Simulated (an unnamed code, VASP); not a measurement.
# Ir2Pd (Ir-Pd-Ir stack, (100) layers) in two plane-wave programs

Wanted: the spread between two codes on one cell, functional and k mesh. Of the first pair: The structure shown is the start of the unnamed-code relaxation below; VASP solves that cell, so the two are compared at the walk's first step.

Program: the unnamed code. Level of theory: plane waves, with VASP 6.6.1 beside it; PBE. Results are calculated unless marked as measured.

### Step 1. The structure

The cell holds 3 atoms: 2 Ir and 1 Pd. Cell: a = 2.751 Å, b = 2.751 Å, c = 31.580 Å, α = 90.0°, β = 90.0°, γ = 90.0°. It derives from Ir2Pd. Vacuum lies along c. The height across the vacuum is the one that the program set for its solve, not the one typed.

### Step 2. The unnamed code: relaxation, PBE

The unnamed code runs on its default PAW (the set named soft_2) files.

The two programs are compared at the cell with which this relaxation starts, whose forces are those of its first step.

input.yaml reads:

```yaml
crystal:
  lattice:
    - [2.75065, 0.0, 0.0]
    - [0.0, 2.75065, 0.0]
    - [0.0, 0.0, 14.89]
  atoms:
    - { symbol: Ir, position: [0.0, 0.0, 0.36937542] }
    - { symbol: Pd, position: [0.5, 0.5, 0.5] }
    - { symbol: Ir, position: [0.0, 0.0, 0.63062458] }
  periodic: [true, true, false]
kpoints:
  mp_grid: { grid: [10, 10, 1] }
hamiltonian:
  xc: pbe
scf:
  occupations: { method: gaussian, width: 0.1 }
output:
  forces: true
  stress: true
  eigenvalues: true
  write_density: true
  write_potential: true
  elf: true
  volumetric_format: npy
relax:
  adjacent_minimum: "off"
  f_tol: 0.005
  max_steps: 80
  cell: { stress_2d_tol: 0.02 }
```

Run with:

```console
> dft run input.yaml --threads 8 --pin off --max-ram 16384MiB --backend cpu --events-out ev --progress --plain --runs-dir out
```

Numbers of over 12 decimals in the logs are rounded to 6 here.

Output:

```text
Warning: crystal.periodic: the lattice vector that does not repeat stood 0.000° off the slab's normal, 14.890 Å along it as the deck builds it. The run solves the slab on a vector along the normal, 31.580 Å long, with every atom where it was (on the deck's vector they left 11.00 Å outside them, and the widest stretch free of ions among them is 1.94 Å). A fractional position that the run reports is one of the run's ce [...]
crystal.periodic: the lattice vector that does not repeat stood 0.000° off the slab's normal, 14.890 Å along it as the deck builds it. The run solves the slab on a vector along the normal, 31.580 Å long, with every atom where it was (on the deck's vector they left 11.00 Å outside them, and the widest stretch free of ions among them is 1.94 Å). A fractional position that the run reports is one of the run's cell, which [...]
Engine: dft, aarch64-unknown-linux-gnu
Pseudopotentials: kind: paw
Pseudopotential: Ir, paw, valence charge 17, recommended cutoff 420 eV (normal), Ir.paw
Pseudopotential: Pd, paw, valence charge 18, recommended cutoff 420 eV (normal), Pd.paw
Functional definition: PBE
  parameter kappa = 0.804
  parameter beta = 0.066725
  exchange = pbe_x(kappa = kappa, mu = beta*pi^2/3)
  correlation = pbe_c(beta = beta)
Crystal: 3 atoms, lattice volume = 238.937 Å³
Basis set: ecut = 420 eV, 4773 PW (Γ), exchange–correlation on 40×40×432 points (8 copies of the dense FFT grid, shifted against one another)
Bands: 32, of which v1, the nominal top of the filled ones, is band 26 counted from 1 (25 counted from 0)
Symmetry: 16 space group operations
Space group: P4/mmm (ITA 123), of the structure as read, at distance tolerance 6.2e-5 Å
k-points: 21 of 100
Non-local potential: Ir, projectors of the file, l = 0: 3, l = 1: 2, l = 2: 2, l = 3: 1
Non-local potential: Pd, projectors of the file, l = 0: 2, l = 1: 2, l = 2: 2, l = 3: 1
PAW form: soft (Blöchl's): semilocal exchange-correlation on the pseudo side does not see the compensation charge
PAW one-centre angular grid: Ir, 590 points (default); XC on 64 Gauss nodes
PAW one-centre angular grid: Pd, 590 points (default); XC on 64 Gauss nodes
Initial density: superposition of atomic densities (neutral atoms: chi_scale 0, normalization atom), corrected by the library's trained network
Initial wavefunctions: pseudopotential atomic-orbital guess
Functional: x = pbe(κ = 0.804, μ = 0.219515), c = pbe(β = 0.066725)
SCF iter   1: F=—  HF=-30840.299752 eV  |F-HF|=—  |Δ(HF+E_count)|=         —  Δρ=5.28e-3  dr2=1.67e-1  ethr=1.77e-3  ⟨swp⟩=14.9  Hψ=5174  notcnv=0
preconditioner: auto → LDOS  [metal: Δε(μ)=0.054 eV  Ē_g=6.060 eV  σ=0.100 eV  W_gap=0.30  n_scr=20 (ndim 8)  ℏωp=12.7 eV  f_vac=0.749  D(μ)=4.06/eV (n_scr^D=16)  β→1.0]
SCF iter   2: F=—  HF=-30840.293705 eV  |F-HF|=—  |Δ(HF+E_count)|=   6.05e-3  Δρ=3.66e-3  dr2=4.10e-2  ethr=3.21e-4  ⟨swp⟩=3.4  Hψ=1569  notcnv=0  defer=19
[...]
SCF iter   7: F=—  HF=-30840.591872 eV  |F-HF|=—  |Δ(HF+E_count)|=   2.38e-8  Δρ=4.69e-7  dr2=3.65e-10  ethr=1.49e-11  ⟨swp⟩=3.1  Hψ=1439  notcnv=0
SCF iter   8: F=—  HF=-30840.591872 eV  |F-HF|=—  |Δ(HF+E_count)|=   2.02e-9  Δρ=1.65e-7  dr2=3.72e-11  ethr=1.00e-12  ⟨swp⟩=3.6  Hψ=1471  notcnv=0
SCF iter   9: F=-30840.591872 eV  HF=-30840.591872 eV  |F-HF|=5.09e-11  |Δ(HF+E_count)|=  8.69e-10  Δρ=2.26e-8  dr2=8.93e-13  ethr=1.00e-12  ⟨swp⟩=15.3  Hψ=5763  notcnv=0
SCF 7 converged in 9 iterations: F = -30840.591872 eV  dr2 = 8.93e-13
relax step   7: F+E_penalty+E_count = -30840.59187229 eV  Δ(F+E_penalty+E_count) = +3.182e-3 eV  max|allowed force component| = 1.569e-3 eV/Å  Δτ_max = 0.0000 Å  P = +0.047 N/m  Ω = 215.094 Å³  fix = [c, alpha, beta]  reactions: c +0.000 N/m  stress off target by 4.67e-2 N/m on what of the cell is left free  SCF on the basis re-selected at this cell (its energy is not comparable with the rows above)  (9 SCF iters)
[...]
relax step   8: F+E_penalty+E_count = -30840.59186882 eV  Δ(F+E_penalty+E_count) = +3.469e-6 eV  max|allowed force component| = 1.852e-5 eV/Å  Δτ_max = 0.0002 Å  P = +0.001 N/m  Ω = 215.148 Å³  energy of the carried Pulay correction = -5.728e-6 eV  fix = [c, alpha, beta]  reactions: c +0.000 N/m  (5 SCF iters, dr2 threshold 2.83e-9 eV, accepted)
[...]
relax step   9: F+E_penalty+E_count = -30840.59187832 eV  Δ(F+E_penalty+E_count) = -9.499e-6 eV  max|allowed force component| = 1.953e-5 eV/Å  Δτ_max = 0.0000 Å  P = +0.001 N/m  Ω = 215.148 Å³  fix = [c, alpha, beta]  reactions: c +0.000 N/m  stress off target by 6.39e-4 N/m on what of the cell is left free  SCF on the basis re-selected at this cell (its energy is not comparable with the rows above)  (8 SCF iters)
basis re-selected at this cell: Δ(F+E_penalty+E_count) = -9.499e-6 eV, ΔP = -0.000 N/m vs the last step (what re-selecting the basis moved, of the pressure what is left beyond the Pulay correction that the steps carried, after the strain that the cell walked since its last selection, with what the two solves' SCF thresholds leave and, on support functions, any second-order correction that the steps lacked; it is no m [...]
SCF converged after 8 iterations
Free energy (F): -30840.591878 eV
Harris-Foulkes:  -30840.591878 eV  (|F-HF|=1.67e-9)
Internal energy: -30840.567518 eV  (E = F + TS)
E sigma→0 (E₀):  -30840.579698 eV
Entropy (-TS):   -0.024361 eV (-8.120 meV/atom)
Fermi energy:    -5.693738 eV
--- Per-component energies (eV) ---
  E_band       = -1810.521273
  E_kinetic    = 1755.175981
  E_local      = -216744.639311  (includes V_loc(G=0)·N_el)
  E_nonlocal   = 364.964356
  E_hartree    = 107207.268843
  E_xc         = -701.184048
  E_vxc        = -807.095342  (∫ρ·V_xc dr)
  E_paw        = -22197.246781  (= ΣΔE_a)
  E_vpaw       = -793.464930  (= ΣTr[D̂ρ^β])
  E_aug_tail   = 0.000336  (compensation charges beyond the density's cutoff)
  E_ewald      = 99475.093106
  E_smearing   = -0.024361  (= −TS)
  E_closure    = 0.000000  (closes the sum)
  Σ components = -30840.591878   (vs F -30840.591878, Δ=0.00e0)
--- Forces (eV/Å), atoms counted from 1 ---
  atom   1  Ir     0.00000000    -0.00000000     0.00001953
  atom   2  Pd    -0.00000000     0.00000000     0.00000000
  atom   3  Ir    -0.00000000     0.00000000    -0.00001953
  max |Σ_I F_I| component: 6.78e-21 eV/Å
--- 2D stress c σ (N/m, compression-positive) ---
        0.000639       0.000000       0.000000
        0.000000       0.000639      -0.000000
        0.000000      -0.000000       0.000000
  P = ½ c Tr σ = 0.0006 N/m
--- Band table (eV; the first three rows and the last of 21) ---
  k-point 0: bands = [... 22 lower, -6.6493, -6.1953, -5.9017, -5.9017, -5.0293, -5.0293, -4.4917, -4.4247, ... 2 higher]
  k-point 1: bands = [... 22 lower, -6.9525, -6.9177, -6.1817, -5.7472, -5.1313, -5.0554, -4.7099, -4.6603, ... 2 higher]
  k-point 2: bands = [... 22 lower, -7.4325, -7.2577, -6.7564, -5.6115, -5.5116, -5.3026, -4.9174, -4.0992, ... 2 higher]
  k-point 20: bands = [... 22 lower, -6.2952, -5.3759, -5.3084, -2.5647, -2.5640, -0.7134, -0.7134, 2.1843, ... 2 higher]
--- Relaxed structure (7 steps of the walk, 7 accepted, 2 SCFs on fresh bases) ---
  F+E_penalty+E_count = -30840.59187832 eV   max|allowed force component| = 1.953e-5 eV/Å   (the final SCF, on the basis selected at the relaxed cell)
  cell:  # Å, volume = 215.1479 Å³
    - [2.610132, 0, 0]
    - [0, 2.610132, 0]
    - [0, 0, 31.5799999848]
  atoms:
    - { symbol: Ir, position: [0, 0, 0.170654] }
    - { symbol: Pd, position: [0.5, 0.5, 0.235750] }
    - { symbol: Ir, position: [0, 0, 0.300847] }
```

Elapsed: 17 s, on 8 threads of Arm Neoverse V1, shared host; peak memory 0.77 GiB.

### Step 3. VASP: single point, PBE, start cell, pair 1

The same cell, functional, mesh and smearing now go to VASP, with its own data sets.

Lines of VASP's logs that name or quote its potential files are left out.

INCAR reads:

```
SYSTEM = Ir2Pd
PREC = Accurate
ENCUT = 400
EDIFF = 1E-06
NELM = 120
ISMEAR = 0
SIGMA = 0.1
LREAL = .FALSE.
ALGO = Normal
GGA = PE
NBANDS = 20
LASPH = .TRUE.
LORBIT = 11
LWAVE = .FALSE.
LCHARG = .FALSE.
ISIF = 2
LDIPOL = .TRUE.
IDIPOL = 3
DIPOL = 0.5 0.5 0.236
LVHAR = .TRUE.
GGA_COMPAT = .FALSE.
NELMDL = -8
KPAR = 2
```

POSCAR reads:

```
Ir2Pd
1.0
    2.7506500000      0.0000000000      0.0000000000
    0.0000000000      2.7506500000      0.0000000000
    0.0000000000      0.0000000000     31.5800000000
Ir Pd
2 1
Direct
    0.0000000000      0.0000000000      0.1741608613
    0.0000000000      0.0000000000      0.2973400887
    0.5000000000      0.5000000000      0.2357504750
```

KPOINTS reads:

```
Automatic mesh
0
Gamma
10 10 1
0 0 0
```

The projector-augmented-wave data sets are Ir and Pd (PBE family, release 64).

Run with:

```console
> mpirun -np 2 vasp_std
```

Output:

```text
[banner, memory and clock lines left out]
running    2 mpi-ranks, on    1 nodes
 distrk:  each k-point on    1 cores,    2 groups
 distr:  one band on    1 cores,    1 groups

 POSCAR found type information on POSCAR IrPd
 POSCAR found :  2 types and       3 ions
 LDA part: xc-table for (Slater+PW92), standard interpolation
 POSCAR, INCAR and KPOINTS ok, starting setup
 FFT: planning ... GRIDC
 FFT: planning ... GRID_SOFT
 FFT: planning ... GRID
 WAVECAR not read
 entering main loop
       N       E                     dE             d eps       ncg     rms          rms(c)
DAV:   1     0.194386827663E+03    0.19439E+03   -0.89019E+03   840   0.875E+02
DAV:   2    -0.702814587196E+01   -0.20141E+03   -0.18687E+03  1156   0.262E+02
DAV:   3    -0.206624442155E+02   -0.13634E+02   -0.12629E+02  1000   0.665E+01
DAV:   4    -0.210906971134E+02   -0.42825E+00   -0.41848E+00  1020   0.136E+01
DAV:   5    -0.211037419223E+02   -0.13045E-01   -0.12905E-01  1100   0.188E+00
DAV:   6    -0.211042279996E+02   -0.48608E-03   -0.48577E-03  1184   0.328E-01
DAV:   7    -0.211042435180E+02   -0.15518E-04   -0.15518E-04  1120   0.460E-02
DAV:   8    -0.211042440044E+02   -0.48642E-06   -0.48647E-06   864   0.650E-03    0.152E+01
DAV:   9    -0.199187089323E+02    0.11855E+01   -0.34173E+00  1020   0.185E+01    0.657E+00
DAV:  10    -0.201935355949E+02   -0.27483E+00   -0.29521E+00  1056   0.181E+01    0.676E+00
DAV:  11    -0.198154147679E+02    0.37812E+00   -0.61673E-01  1048   0.108E+01    0.247E+00
DAV:  12    -0.197901323677E+02    0.25282E-01   -0.32675E-01  1080   0.605E+00    0.904E-01
DAV:  13    -0.197790119076E+02    0.11120E-01   -0.69295E-02  1044   0.318E+00    0.140E-01
DAV:  14    -0.197787278228E+02    0.28408E-03   -0.19079E-03  1040   0.447E-01    0.404E-02
[...]
DAV:  18    -0.197787793561E+02   -0.47834E-04   -0.10459E-05   868   0.169E-02    0.612E-03
DAV:  19    -0.197788117635E+02   -0.32407E-04   -0.22002E-06   696   0.822E-03    0.207E-03
DAV:  20    -0.197788408732E+02   -0.29110E-04   -0.10775E-06   604   0.597E-03    0.142E-03
DAV:  21    -0.197788536723E+02   -0.12799E-04   -0.44419E-07   592   0.452E-03    0.912E-04
DAV:  22    -0.197788608690E+02   -0.71967E-05   -0.24780E-07   572   0.208E-03    0.539E-04
DAV:  23    -0.197788638146E+02   -0.29456E-05   -0.63237E-08   576   0.118E-03    0.176E-04
DAV:  24    -0.197788650855E+02   -0.12709E-05   -0.35792E-08   532   0.717E-04    0.147E-04
DAV:  25    -0.197788655314E+02   -0.44585E-06   -0.11037E-08   544   0.520E-04
   1 F= -.19778866E+02 E0= -.19768696E+02  d E =-.203396E-01
```

From OUTCAR (step 3):

```text
ion  position               nearest neighbor table
   1  0.000  0.000  0.174-   3 2.75   3 2.75   3 2.75   3 2.75
   2  0.000  0.000  0.297-   3 2.75   3 2.75   3 2.75   3 2.75
   3  0.500  0.500  0.236-   2 2.75   2 2.75   2 2.75   2 2.75   1 2.75   1 2.75   1 2.75   1 2.75

  LATTYP: Found a simple tetragonal cell.
 ALAT       =     2.7506500000
 C/A-ratio  =    11.4809226910

 Subroutine GETGRP returns: Found 16 space group operations
 (whereof  8 operations were pure point group operations)

The static configuration has the point symmetry C_4v.
 The point group associated with its full space group is D_4h.

 Found     21 irreducible k-points:

   k-points           NKPTS =     21   k-points in BZ     NKDIM =     21   number of bands    NBANDS=     20

   dimension x,y,z NGX =    18 NGY =   18 NGZ =  210
   dimension x,y,z NGXF=    36 NGYF=   36 NGZF=  420

   ENCUT  =  400.0 eV  29.40 Ry    5.42 a.u.   4.49  4.49 51.50*2*pi/ulx,y,z

   NELECT =      28.0000    total number of electrons

 k-points in reciprocal lattice and weights: Automatic mesh
   0.00000000  0.00000000  0.00000000       0.010
   0.10000000  0.00000000  0.00000000       0.040
   0.20000000  0.00000000  0.00000000       0.040
   0.30000000  0.00000000  0.00000000       0.040
   0.40000000  0.00000000  0.00000000       0.040
   0.50000000  0.00000000  0.00000000       0.020
   0.10000000  0.10000000  0.00000000       0.040
   0.20000000  0.10000000  0.00000000       0.080
   0.30000000  0.10000000  0.00000000       0.080
[...]
0.50000000  0.40000000  0.00000000       0.040
   0.50000000  0.50000000  0.00000000       0.010

 dipolmoment           0.000000      0.000000      0.000000 electrons x Angstroem

 average (electrostatic) potential at core
       1 -60.8874       2 -60.8874       3 -83.9104

 E-fermi :  -2.8031

 k-point     1 :       0.0000    0.0000    0.0000
  band No.  band energies     occupation
    ...
     10      -4.4903      2.00000
     11      -4.3013      2.00000
     12      -3.2218      2.00000
     13      -3.2218      2.00000
     14      -2.8795      1.72037
     15      -2.2484      0.00000
     16      -2.2484      0.00000
     17      -2.0773      0.00000
     18      -1.9271      0.00000
     19      -0.7706      0.00000
    ...

 k-point     2 :       0.1000    0.0000    0.0000
  band No.  band energies     occupation
    ...
     10      -4.5306      2.00000
     11      -4.4710      2.00000
     12      -3.8651      2.00000
     13      -3.0742      1.99987
     14      -3.0362      1.99902
     15      -2.4778      0.00000
     16      -2.1446      0.00000
     17      -2.0710      0.00000
     18      -2.0411      0.00000
     19       0.1309      0.00000
    ...

 k-point     3 :       0.2000    0.0000    0.0000
  band No.  band energies     occupation
    ...
     11      -4.4778      2.00000
     12      -4.0042      2.00000
     13      -3.6688      2.00000
     14      -2.9661      1.97884
     15      -2.8573      1.55725
     16      -2.5241      0.00008
     17      -2.1227      0.00000
     18      -1.1043      0.00000
     19       1.4943      0.00000
     20       3.3980      0.00000

  Total       -6.0530543     -6.0530543     -1.2468264      0.0000000      0.0000000      0.0000000
  in kB      -40.5884400    -40.5884400     -8.3605295      0.0000000      0.0000000      0.0000000
  external PRESSURE =     -29.8458032 kB  Pullay stress =       0.0000000 kB

  energy-cutoff  :      400.00
  volume of cell :      238.94
      direct lattice vectors                 reciprocal lattice vectors
     2.750650000  0.000000000  0.000000000     0.363550434  0.000000000  0.000000000
     0.000000000  2.750650000  0.000000000     0.000000000  0.363550434  0.000000000
     0.000000000  0.000000000 31.580000000     0.000000000  0.000000000  0.031665611

 POSITION                                       TOTAL-FORCE (eV/Angst)
 -----------------------------------------------------------------------------------
      0.00000      0.00000      5.50000        -0.000000      0.000000      0.306075
      0.00000      0.00000      9.39000         0.000000      0.000000     -0.306075
      1.37532      1.37532      7.44500         0.000000      0.000000      0.000000
 -----------------------------------------------------------------------------------
    total drift:                                0.000000      0.000000      0.000016

  FREE ENERGIE OF THE ION-ELECTRON SYSTEM (eV)
  ---------------------------------------------------
  free  energy   TOTEN  =       -19.7788655314 eV

  energy  without entropy=      -19.7585259606  energy(sigma->0) =      -19.76869575

 vacuum level on the upper side and lower side of the slab         2.828         2.828

 total charge
# of ion       s       p       d       tot
------------------------------------------
    1        0.633   0.397   6.878   7.908
    2        0.633   0.397   6.878   7.908
    3        0.496   0.600   8.419   9.514
--------------------------------------------------
tot          1.761   1.395  22.175  25.331

[... 3 further parts left out ...]
```

The run ends at a pressure of -2.98 GPa, with forces up to 0.31 eV/Å.

### Step 4. Comparison

Known differences besides the potentials themselves: the unnamed code cuts the interaction across the vacuum, VASP repeats the sheet with a dipole correction (LDIPOL); the data sets hold 52 valence electrons in the unnamed code (on its default PAW (the set named soft_2) files) and 28 in VASP; the cutoff is 420 eV in the unnamed code and 400 eV in VASP. Total energies have different zeros and are not compared.

Forces (eV/Å; atoms numbered as in POSCAR):

```
atom       unnamed x, y, z          VASP x, y, z
 Ir1   0.000, 0.000, 0.297   0.000, 0.000, 0.306
 Ir2  0.000, 0.000, -0.297  0.000, 0.000, -0.306
 Pd3   0.000, 0.000, 0.000   0.000, 0.000, 0.000
```

The forces differ by 4.2 meV/Å r.m.s., which is 2.9 % of the r.m.s. force of 0.144 eV/Å (both taken over all components). Where the cell holds vacuum, a pressure given here is an average over it and none of the material.

### Step 5. The unnamed code: relaxation, PBE

This run makes the geometry at which the two programs are then compared.

The structure compared here is the end of the unnamed-code relaxation.

This is the run of step 2 again, met here at its other cell.

### Step 6. VASP: single point, PBE, relaxed cell, pair 2

The same cell, functional, mesh and smearing now go to VASP, with its own data sets.

INCAR is that of step 3.

POSCAR reads:

```
Ir2Pd
1.0
    2.6101322348      0.0000000000      0.0000000000
    0.0000000000      2.6101322348      0.0000000000
    0.0000000000      0.0000000000     31.5799999848
Ir Pd
2 1
Direct
    0.0000000000      0.0000000000      0.1706537093
    0.0000000000      0.0000000000      0.3008472409
    0.5000000000      0.5000000000      0.2357504751
```

KPOINTS is that of step 3.

Run with:

```console
> mpirun -np 2 vasp_std
```

Output:

```text
[... set-up lines as in an earlier step ...]
 entering main loop
       N       E                     dE             d eps       ncg     rms          rms(c)
DAV:   1     0.197794452085E+03    0.19779E+03   -0.91890E+03   840   0.888E+02
DAV:   2    -0.842950339275E+01   -0.20622E+03   -0.19180E+03  1100   0.274E+02
DAV:   3    -0.209610061611E+02   -0.12532E+02   -0.11684E+02  1020   0.661E+01
DAV:   4    -0.213895440321E+02   -0.42854E+00   -0.39710E+00  1044   0.125E+01
[...]
DAV:  25    -0.200754351489E+02   -0.16147E-05   -0.58053E-08   552   0.195E-03    0.356E-04
DAV:  26    -0.200754363468E+02   -0.11979E-05   -0.35778E-08   528   0.137E-03    0.627E-04
DAV:  27    -0.200754366522E+02   -0.30542E-06   -0.29090E-08   536   0.185E-03
   1 F= -.20075437E+02 E0= -.20063218E+02  d E =-.244370E-01
```

From OUTCAR (step 6):

```text
  Total       -0.0126508     -0.0126508     -0.0675406      0.0000000      0.0000000      0.0000000
  in kB       -0.0942086     -0.0942086     -0.5029657      0.0000000      0.0000000      0.0000000
  external PRESSURE =      -0.2304609 kB  Pullay stress =       0.0000000 kB

 POSITION                                       TOTAL-FORCE (eV/Angst)
 -----------------------------------------------------------------------------------
      0.00000      0.00000      5.38924         0.000000     -0.000000      0.003321
      0.00000      0.00000      9.50076        -0.000000     -0.000000     -0.003321
      1.30507      1.30507      7.44500         0.000000      0.000000     -0.000000
 -----------------------------------------------------------------------------------
    total drift:                                0.000000      0.000000      0.000001

  FREE ENERGIE OF THE ION-ELECTRON SYSTEM (eV)
  ---------------------------------------------------
  free  energy   TOTEN  =       -20.0754366522 eV

  energy  without entropy=      -20.0509996210  energy(sigma->0) =      -20.06321814

[... 1 part as in an earlier step ...]

[... 2 further parts left out ...]
[key lines of the parts left out:]
E-fermi :  -2.5354
```

The run ends at a pressure of -0.02 GPa, with forces up to 0.0033 eV/Å.

(Continued in part 2 of 2.)

[Lines on the potential files, build, host, timing and source positions are cut from VASP's logs without a mark.]

[Logs are printed without paths, hosts, clocks, repeated set-up lines and the standing remarks that a program may print on its own settings, such as how far it seeks lower states.]

[Hosts, paths, dates, database ids (printed as entryN), source tags and the programs' standing remarks are cut or masked in the printed files.]
